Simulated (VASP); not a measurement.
# Cu2O: band edges, masses and strain, part 3 of 8

Aim: the gap of Cu2O, the masses at its band edges and their response to strain. The start is a cell from a database of measured crystal structures.

VASP 6.6.1, plane waves and PAW; the level of theory is named at each step.

So far, least gap on mesh and path (eV): step 3 (bands on a dense mesh) 0.491.

The database entry behind the starting cell differs from later determinations by our own check (0.1 to 0.3 % short, probably kX units), so it need not match the best structure at ambient conditions.

## 5. Dielectric tensor, Born charges and zone-centre modes

Level of this step: PBEsol; plane waves and PAW (Cu, O) (VASP).

Perturbation theory gives the screening, the Born charges and the zone-centre modes; it wants a tight threshold.

INCAR reads:

```
SYSTEM = Cu2O
PREC = Accurate
ENCUT = 520
EDIFF = 1E-08
NELM = 100
ISMEAR = 0
SIGMA = 0.02
LREAL = .FALSE.
ALGO = Normal
GGA = PS
NBANDS = 34
LORBIT = 11
LWAVE = .FALSE.
LCHARG = .FALSE.
KPAR = 4
IBRION = 8
LEPSILON = .TRUE.
```

POSCAR reads:

```
Cu2O
1.0
    4.2600000000      0.0000000000      0.0000000000
    0.0000000000      4.2600000000      0.0000000000
    0.0000000000      0.0000000000      4.2600000000
Cu O
4 2
Direct
    0.2500000000      0.2500000000      0.2500000000
    0.2500000000      0.7500000000      0.7500000000
    0.7500000000      0.7500000000      0.2500000000
    0.7500000000      0.2500000000      0.7500000000
    0.0000000000      0.0000000000      0.0000000000
    0.5000000000      0.5000000000      0.5000000000
```

KPOINTS reads:

```
Automatic mesh
0
Gamma
6 6 6
0 0 0
```

Potentials, in the order of the species: Cu and O (PBE family, release 64).

Launch:

```bash
> mpirun -np 4 vasp_std
```

Log:

```text
[... set-up lines as in an earlier step ...]
 entering main loop
       N       E                     dE             d eps       ncg     rms          rms(c)
[... 17 cycles as in an earlier step ...]
   1 F= -.29931551E+02 E0= -.29931551E+02  d E =-.804049E-11
 Linear response reoptimize wavefunctions to high precision
DAV:   1    -0.299315508563E+02   -0.15260E-07   -0.18053E-09   784   0.573E-04
DAV:   2    -0.299315508565E+02   -0.24465E-09   -0.11923E-09   752   0.333E-04
DAV:   3    -0.299315508565E+02    0.18190E-11   -0.39766E-10   746   0.207E-04
 Linear response G [H, r] |phi>, progress :
  Direction:   1
       N       E                     dE             d eps       ncg     rms
RMM:   1    -0.159818697158E+03   -0.15982E+03   -0.42323E+02  2023   0.381E+02
RMM:   2    -0.153784085667E+03    0.60346E+01   -0.25161E+01  1720   0.809E+01
RMM:   3    -0.158156950401E+03   -0.43729E+01   -0.19652E+01  2100   0.301E+01
RMM:   4    -0.158635052072E+03   -0.47810E+00   -0.14799E+00  2061   0.608E+00
RMM:   5    -0.158672846596E+03   -0.37795E-01   -0.16933E-01  2169   0.173E+00
RMM:   6    -0.158676945051E+03   -0.40985E-02   -0.22427E-02  2240   0.488E-01
RMM:   7    -0.158677817503E+03   -0.87245E-03   -0.35077E-03  2182   0.164E-01
RMM:   8    -0.158677922383E+03   -0.10488E-03   -0.60778E-04  2192   0.644E-02
RMM:   9    -0.158677944951E+03   -0.22568E-04   -0.17477E-04  2140   0.303E-02
RMM:  10    -0.158677947776E+03   -0.28255E-05   -0.96263E-05  2084   0.196E-02
RMM:  11    -0.158677949825E+03   -0.20490E-05   -0.99656E-05  1905   0.155E-02
RMM:  12    -0.158677950344E+03   -0.51810E-06   -0.10094E-04  1722   0.156E-02
RMM:  13    -0.158677950879E+03   -0.53544E-06   -0.10558E-04  1616   0.153E-02
RMM:  14    -0.158677950768E+03    0.11118E-06   -0.10423E-04  1618   0.155E-02
 Linear response G [H, r] |phi>, progress :
  Direction:   2
       N       E                     dE             d eps       ncg     rms
RMM:   1    -0.159128881485E+03   -0.15913E+03   -0.41557E+02  2063   0.380E+02
RMM:   2    -0.156357749935E+03    0.27711E+01   -0.25839E+01  1707   0.781E+01
RMM:   3    -0.160411204824E+03   -0.40535E+01   -0.19382E+01  2112   0.299E+01
RMM:   4    -0.160908512129E+03   -0.49731E+00   -0.14188E+00  2082   0.609E+00
RMM:   5    -0.160945385703E+03   -0.36874E-01   -0.16480E-01  2174   0.179E+00
RMM:   6    -0.160949493088E+03   -0.41074E-02   -0.22218E-02  2239   0.502E-01
RMM:   7    -0.160950491405E+03   -0.99832E-03   -0.44427E-03  2190   0.172E-01
RMM:   8    -0.160950634848E+03   -0.14344E-03   -0.14971E-03  2215   0.678E-02
RMM:   9    -0.160950625571E+03    0.92765E-05   -0.60669E-04  2145   0.320E-02
RMM:  10    -0.160950667340E+03   -0.41769E-04   -0.89556E-04  2116   0.199E-02
RMM:  11    -0.160950643767E+03    0.23573E-04   -0.63654E-04  1960   0.158E-02
RMM:  12    -0.160950664632E+03   -0.20865E-04   -0.84018E-04  1841   0.146E-02
RMM:  13    -0.160950661954E+03    0.26786E-05   -0.81229E-04  1654   0.148E-02
RMM:  14    -0.160950662282E+03   -0.32817E-06   -0.81530E-04  1662   0.148E-02
 Linear response G [H, r] |phi>, progress :
  Direction:   3
       N       E                     dE             d eps       ncg     rms
RMM:   1    -0.158301006409E+03   -0.15830E+03   -0.42828E+02  2039   0.374E+02
RMM:   2    -0.157881608347E+03    0.41940E+00   -0.29057E+01  1704   0.775E+01
RMM:   3    -0.161488714861E+03   -0.36071E+01   -0.16439E+01  2086   0.276E+01
RMM:   4    -0.161956928435E+03   -0.46821E+00   -0.12987E+00  2063   0.574E+00
RMM:   5    -0.161987969456E+03   -0.31041E-01   -0.15864E-01  2169   0.163E+00
RMM:   6    -0.161991434061E+03   -0.34646E-02   -0.16239E-02  2212   0.440E-01
RMM:   7    -0.161992087314E+03   -0.65325E-03   -0.29860E-03  2183   0.143E-01
RMM:   8    -0.161992143818E+03   -0.56504E-04    0.35835E-04  2163   0.555E-02
RMM:   9    -0.161992220963E+03   -0.77145E-04    0.64155E-05  2118   0.255E-02
RMM:  10    -0.161992169397E+03    0.51567E-04    0.65169E-04  2040   0.165E-02
RMM:  11    -0.161992172057E+03   -0.26607E-05    0.63658E-04  1901   0.142E-02
RMM:  12    -0.161992180321E+03   -0.82636E-05    0.55571E-04  1766   0.136E-02
RMM:  13    -0.161992178185E+03    0.21365E-05    0.57768E-04  1646   0.139E-02
RMM:  14    -0.161992178996E+03   -0.81176E-06    0.56969E-04  1626   0.138E-02
 Linear response to external field (no local field effect), progress :
  Direction:   1
       N       E                     dE             d eps       ncg     rms          rms(c)
RMM:   1    -0.801567398204E+00   -0.80157E+00   -0.36018E+00  1577   0.313E+01
RMM:   2    -0.143223413846E+01   -0.63067E+00    0.90295E-01  1727   0.651E+00
RMM:   3    -0.153316804247E+01   -0.10093E+00    0.26959E-01  1901   0.317E+00
RMM:   4    -0.156904182302E+01   -0.35874E-01    0.21514E-02  2026   0.125E+00
RMM:   5    -0.157433508479E+01   -0.52933E-02   -0.16820E-03  2113   0.559E-01
RMM:   6    -0.157547662903E+01   -0.11415E-02   -0.11653E-03  2134   0.197E-01
RMM:   7    -0.157563003226E+01   -0.15340E-03   -0.23053E-04  2046   0.585E-02
RMM:   8    -0.157564028732E+01   -0.10255E-04   -0.23934E-05  1963   0.174E-02
RMM:   9    -0.157564103573E+01   -0.74841E-06   -0.24153E-06  1866   0.513E-03
RMM:  10    -0.157564116339E+01   -0.12766E-06   -0.10791E-06  1807   0.212E-03
RMM:  11    -0.157564116651E+01   -0.31262E-08   -0.87359E-07  1572   0.140E-03
RMM:  12    -0.157564118369E+01   -0.17179E-07   -0.10164E-06  1406   0.111E-03
RMM:  13    -0.157564118827E+01   -0.45818E-08   -0.10526E-06  1238   0.115E-03
RMM:  14    -0.157564118904E+01   -0.76840E-09   -0.10568E-06  1205   0.118E-03
RMM:  15    -0.157564119035E+01   -0.13109E-08   -0.10693E-06  1152   0.119E-03
 change of polarisation eV/A/(eV/A) component  1 :     3.151    -0.463    -0.174
 dielectric tensor                  component  1 :     8.376    -1.085    -0.407
 Linear response to external field (no local field effect), progress :
  Direction:   2
       N       E                     dE             d eps       ncg     rms          rms(c)
RMM:   1    -0.911090903136E+00   -0.91109E+00   -0.40386E+00  1582   0.336E+01
RMM:   2    -0.177080992214E+01   -0.85972E+00    0.15963E+00  1688   0.744E+00
RMM:   3    -0.193419890224E+01   -0.16339E+00    0.43145E-01  1849   0.366E+00
RMM:   4    -0.198527397885E+01   -0.51075E-01    0.49658E-02  1978   0.147E+00
RMM:   5    -0.199396838289E+01   -0.86944E-02   -0.21967E-03  2105   0.669E-01
RMM:   6    -0.199540197519E+01   -0.14336E-02   -0.19046E-03  2094   0.235E-01
RMM:   7    -0.199556105083E+01   -0.15908E-03   -0.22996E-04  2073   0.702E-02
RMM:   8    -0.199557694077E+01   -0.15890E-04   -0.25219E-05  1974   0.212E-02
[...]
RMM:  10    -0.198308846168E+01    0.14750E-03   -0.10475E-06  4365   0.906E-03    0.808E-04
RMM:  11    -0.198310659507E+01   -0.18133E-04    0.11994E-06  4432   0.277E-03    0.449E-04
RMM:  12    -0.198311684489E+01   -0.10250E-04    0.11732E-06  4229   0.155E-03    0.791E-05
RMM:  13    -0.198312015158E+01   -0.33067E-05    0.14553E-06  4460   0.109E-03    0.433E-05
RMM:  14    -0.198312192414E+01   -0.17726E-05    0.14723E-06  4273   0.106E-03    0.815E-06
 change of polarisation eV/A/(eV/A) component  1 :     3.832    -0.333    -0.209
 dielectric tensor                  component  1 :     9.969    -0.780    -0.488
 Linear response to external field, progress :
  Direction:   2
       N       E                     dE             d eps       ncg     rms          rms(c)
RMM:   1    -0.908113001328E+00   -0.90811E+00   -0.40478E+00  3069   0.329E+01
RMM:   2    -0.176851828007E+01   -0.86041E+00    0.16062E+00  3393   0.716E+00    0.151E+00
RMM:   3    -0.188941380549E+01   -0.12090E+00    0.41421E-01  3459   0.366E+00    0.863E-01
RMM:   4    -0.197475425286E+01   -0.85340E-01   -0.37950E-02  3891   0.223E+00    0.106E-01
RMM:   5    -0.197816820569E+01   -0.34140E-02    0.70728E-04  3901   0.892E-01    0.739E-02
RMM:   6    -0.198075510612E+01   -0.25869E-02   -0.94242E-04  3699   0.408E-01    0.375E-02
RMM:   7    -0.198279606812E+01   -0.20410E-02   -0.30495E-04  3675   0.204E-01    0.844E-03
RMM:   8    -0.198298879217E+01   -0.19272E-03   -0.21905E-04  4393   0.877E-02    0.543E-03
RMM:   9    -0.198323420250E+01   -0.24541E-03   -0.20891E-05  4326   0.216E-02    0.282E-03
RMM:  10    -0.198308801130E+01    0.14619E-03   -0.34036E-06  4375   0.895E-03    0.824E-04
RMM:  11    -0.198310715004E+01   -0.19139E-04   -0.23541E-06  4431   0.273E-03    0.434E-04
RMM:  12    -0.198311679922E+01   -0.96492E-05   -0.23950E-06  4190   0.151E-03    0.814E-05
RMM:  13    -0.198312039958E+01   -0.36004E-05   -0.25272E-06  4480   0.110E-03    0.416E-05
RMM:  14    -0.198312186972E+01   -0.14701E-05   -0.25744E-06  4176   0.105E-03    0.846E-06
 change of polarisation eV/A/(eV/A) component  2 :    -0.333     3.832    -0.209
 dielectric tensor                  component  2 :    -0.779     9.969    -0.489
 Linear response to external field, progress :
  Direction:   3
       N       E                     dE             d eps       ncg     rms          rms(c)
RMM:   1    -0.906293464687E+00   -0.90629E+00   -0.40296E+00  3066   0.329E+01
RMM:   2    -0.176850096325E+01   -0.86221E+00    0.16063E+00  3382   0.716E+00    0.151E+00
RMM:   3    -0.188946234864E+01   -0.12096E+00    0.41391E-01  3459   0.366E+00    0.863E-01
RMM:   4    -0.197469609674E+01   -0.85234E-01   -0.37317E-02  3892   0.223E+00    0.105E-01
RMM:   5    -0.197815205127E+01   -0.34560E-02    0.74399E-04  3905   0.896E-01    0.737E-02
RMM:   6    -0.198075813542E+01   -0.26061E-02   -0.10900E-03  3695   0.410E-01    0.377E-02
RMM:   7    -0.198277523923E+01   -0.20171E-02   -0.30567E-04  3684   0.204E-01    0.877E-03
RMM:   8    -0.198298764931E+01   -0.21241E-03   -0.20634E-04  4390   0.875E-02    0.561E-03
RMM:   9    -0.198323107702E+01   -0.24343E-03   -0.17071E-05  4339   0.215E-02    0.269E-03
RMM:  10    -0.198308830236E+01    0.14277E-03   -0.90046E-07  4367   0.878E-03    0.803E-04
RMM:  11    -0.198310767305E+01   -0.19371E-04    0.12191E-06  4440   0.270E-03    0.417E-04
RMM:  12    -0.198311734695E+01   -0.96739E-05    0.12341E-06  4164   0.150E-03    0.740E-05
RMM:  13    -0.198312040979E+01   -0.30628E-05    0.14945E-06  4479   0.109E-03    0.403E-05
RMM:  14    -0.198312194280E+01   -0.15330E-05    0.15095E-06  4135   0.104E-03    0.789E-06
 change of polarisation eV/A/(eV/A) component  3 :    -0.219    -0.323     3.832
 dielectric tensor                  component  3 :    -0.513    -0.755     9.969
 Linear response DOF=           2
 Linear response progress:
  Degree of freedom:   1/  2
       N       E                     dE             d eps       ncg     rms          rms(c)
RMM:   1    -0.248626737421E+00   -0.24863E+00   -0.29802E-01  7168   0.655E+00
RMM:   2    -0.243133768303E+00    0.54930E-02   -0.11465E-02  5876   0.128E+00    0.156E-01
RMM:   3    -0.243608573624E+00   -0.47481E-03   -0.31561E-03  6960   0.354E-01    0.980E-02
RMM:   4    -0.243867008759E+00   -0.25844E-03   -0.39678E-04  6943   0.133E-01    0.135E-02
RMM:   5    -0.243841015893E+00    0.25993E-04   -0.15764E-08  7113   0.289E-02    0.668E-03
RMM:   6    -0.243847202567E+00   -0.61867E-05   -0.93961E-06  6154   0.967E-03    0.401E-03
RMM:   7    -0.243849749496E+00   -0.25469E-05   -0.20382E-06  5967   0.110E-02    0.250E-03
RMM:   8    -0.243849657135E+00    0.92361E-07   -0.85637E-07  5961   0.679E-03    0.402E-04
RMM:   9    -0.243845711969E+00    0.39452E-05   -0.11368E-06  7403   0.251E-03    0.257E-04
RMM:  10    -0.243844595164E+00    0.11168E-05   -0.43224E-07  7405   0.763E-04    0.162E-04
RMM:  11    -0.243843935554E+00    0.65961E-06   -0.28477E-07  6642   0.504E-04    0.858E-05
RMM:  12    -0.243843886069E+00    0.49485E-07   -0.89134E-07  6794   0.476E-04    0.573E-05
RMM:  13    -0.243843711570E+00    0.17450E-06   -0.65955E-07  7449   0.423E-04    0.236E-05
RMM:  14    -0.243843537252E+00    0.17432E-06   -0.25314E-07  8366   0.401E-04    0.740E-06
RMM:  15    -0.243843557293E+00   -0.20041E-07   -0.65181E-07  8505   0.368E-04    0.616E-06
RMM:  16    -0.243843544845E+00    0.12448E-07   -0.72625E-07  8883   0.360E-04    0.263E-06
RMM:  17    -0.243843533019E+00    0.11827E-07   -0.64391E-07  9086   0.359E-04    0.669E-07
RMM:  18    -0.243843524415E+00    0.86032E-08   -0.62914E-07  6980   0.356E-04    0.145E-07
RMM:  19    -0.243843523580E+00    0.83529E-09   -0.62932E-07  6312   0.356E-04    0.117E-07
RMM:  20    -0.243843524916E+00   -0.13361E-08   -0.63639E-07  5565   0.356E-04    0.510E-08
 first order change of Fermi-energy  -0.12523E-03
 force on displaced ion       1 direction 1 :  -9.489  -7.790  -7.790
 Born effective charge ion    1 direction 1 :   0.851   0.401   0.401
 Linear response progress:
  Degree of freedom:   2/  2
       N       E                     dE             d eps       ncg     rms          rms(c)
RMM:   1    -0.372870640941E+00   -0.37287E+00    0.44037E-01  7563   0.479E+00
RMM:   2    -0.361975820929E+00    0.10895E-01   -0.22566E-02  4050   0.177E+00    0.141E-01
RMM:   3    -0.364009979368E+00   -0.20342E-02   -0.88123E-03  4907   0.595E-01    0.748E-02
RMM:   4    -0.364461927541E+00   -0.45195E-03   -0.99730E-04  4378   0.329E-01    0.815E-02
RMM:   5    -0.365121525979E+00   -0.65960E-03   -0.36337E-04  4357   0.186E-01    0.164E-02
RMM:   6    -0.365189309444E+00   -0.67783E-04   -0.19697E-04  5706   0.694E-02    0.806E-03
RMM:   7    -0.365157230053E+00    0.32079E-04   -0.43794E-06  5262   0.157E-02    0.690E-03
RMM:   8    -0.365140915394E+00    0.16315E-04   -0.12121E-06  5519   0.835E-03    0.163E-03
RMM:   9    -0.365122343581E+00    0.18572E-04   -0.24499E-07  5622   0.386E-03    0.555E-04
RMM:  10    -0.365117140088E+00    0.52035E-05   -0.66979E-08  5674   0.166E-03    0.334E-04
RMM:  11    -0.365116626970E+00    0.51312E-06   -0.27604E-07  4951   0.798E-04    0.114E-04
RMM:  12    -0.365116319224E+00    0.30775E-06    0.15949E-07  5489   0.586E-04    0.452E-05
RMM:  13    -0.365116278028E+00    0.41196E-07   -0.31060E-07  5986   0.518E-04    0.255E-05
RMM:  14    -0.365116226122E+00    0.51905E-07   -0.21309E-07  5640   0.459E-04    0.154E-05
RMM:  15    -0.365116096587E+00    0.12954E-06   -0.28919E-07  6419   0.471E-04    0.250E-06
RMM:  16    -0.365116058447E+00    0.38140E-07   -0.28627E-07  6687   0.454E-04    0.230E-06
RMM:  17    -0.365116090417E+00   -0.31969E-07   -0.30001E-07  6724   0.449E-04    0.451E-07
RMM:  18    -0.365116091042E+00   -0.62494E-09   -0.30231E-07  6084   0.448E-04    0.176E-07
RMM:  19    -0.365116090938E+00    0.10390E-09   -0.30517E-07  5170   0.447E-04    0.430E-08
 first order change of Fermi-energy  -0.16583E+00
 force on displaced ion       5 direction 1 : -17.033  -0.000   0.000
 Born effective charge ion    5 direction 1 :  -1.717   0.000   0.000
 Born effective charges drift removed
 Linear response finished
```

Elapsed: 3.1 min, on 4 MPI ranks of AMD EPYC 9R45, shared host; peak memory 1.9 GiB.

## A fault in the set-up: LASPH was left off and too coarse a k mesh for the dielectric tensor

The input of the phonon run in step 5 doesn't set LASPH, which is off by default. Inside the PAW spheres, exchange and correlation then miss part of what the density's non-spherical shape contributes. That usually matters most for d and f shells, such as those of Cu, and VASP doesn't warn of it.

The dielectric tensor of the same run comes from a 6×6×6 mesh. It converges far more slowly with the k mesh than the energy does, because the transitions with the least energy weigh most and often lie in a small part of the zone. VASP doesn't warn of that, so only denser meshes can show it.

The rerun turns LASPH on and has a denser mesh (without the modes, to save time). Changes to INCAR:

```diff
-IBRION = 8
+LASPH = .TRUE.
```

KPOINTS:

```
Automatic mesh
0
Gamma
18 18 18
0 0 0
```

VASP rounds the bands to 36 for these ranks. The runs of the test:

| run | LASPH | k mesh | ε∞ xx | wall time |
| --- | --- | --- | --- | --- |
| first run | off | 6×6×6 | 9.969 | 3.1 min |
| the same again | off | 6×6×6 | 9.969 | 87 s |
| test | on | 9×9×9 | 9.402 | 1.8 min |
| test | on | 12×12×12 | 9.286 | 3.6 min |
| rerun | on | 18×18×18 | 9.247 | 8.7 min |

The last step of the series changes these results by at most 0.039 in ε∞, which is about how well the rerun is converged in these settings. The first run was on 4 MPI ranks of AMD EPYC 9R45 (Zen 5), shared host. The new runs used another build of VASP 6.6.1, on 16 MPI ranks of AMD EPYC (Zen 4) in a virtual machine, shared host.

ε∞ xx goes from 9.969 to 9.247 (-7.2 %). The new values replace the first ones. The other numbers above are still those of the first settings.

[end of part 3 of 8]

[Lines on the potential files, build, host, timing and source positions are cut from VASP's logs without a mark.]

[Logs are printed without paths, hosts, clocks, repeated set-up lines and the standing remarks that a program may print on its own settings, such as how far it seeks lower states.]

[Hosts, paths, dates, database ids (printed as entryN), source tags and the programs' standing remarks are cut or masked in the printed files.]

[In band tables of VASP the shares of atoms and orbitals are scaled to a sum of 1 inside the atoms' spheres.]
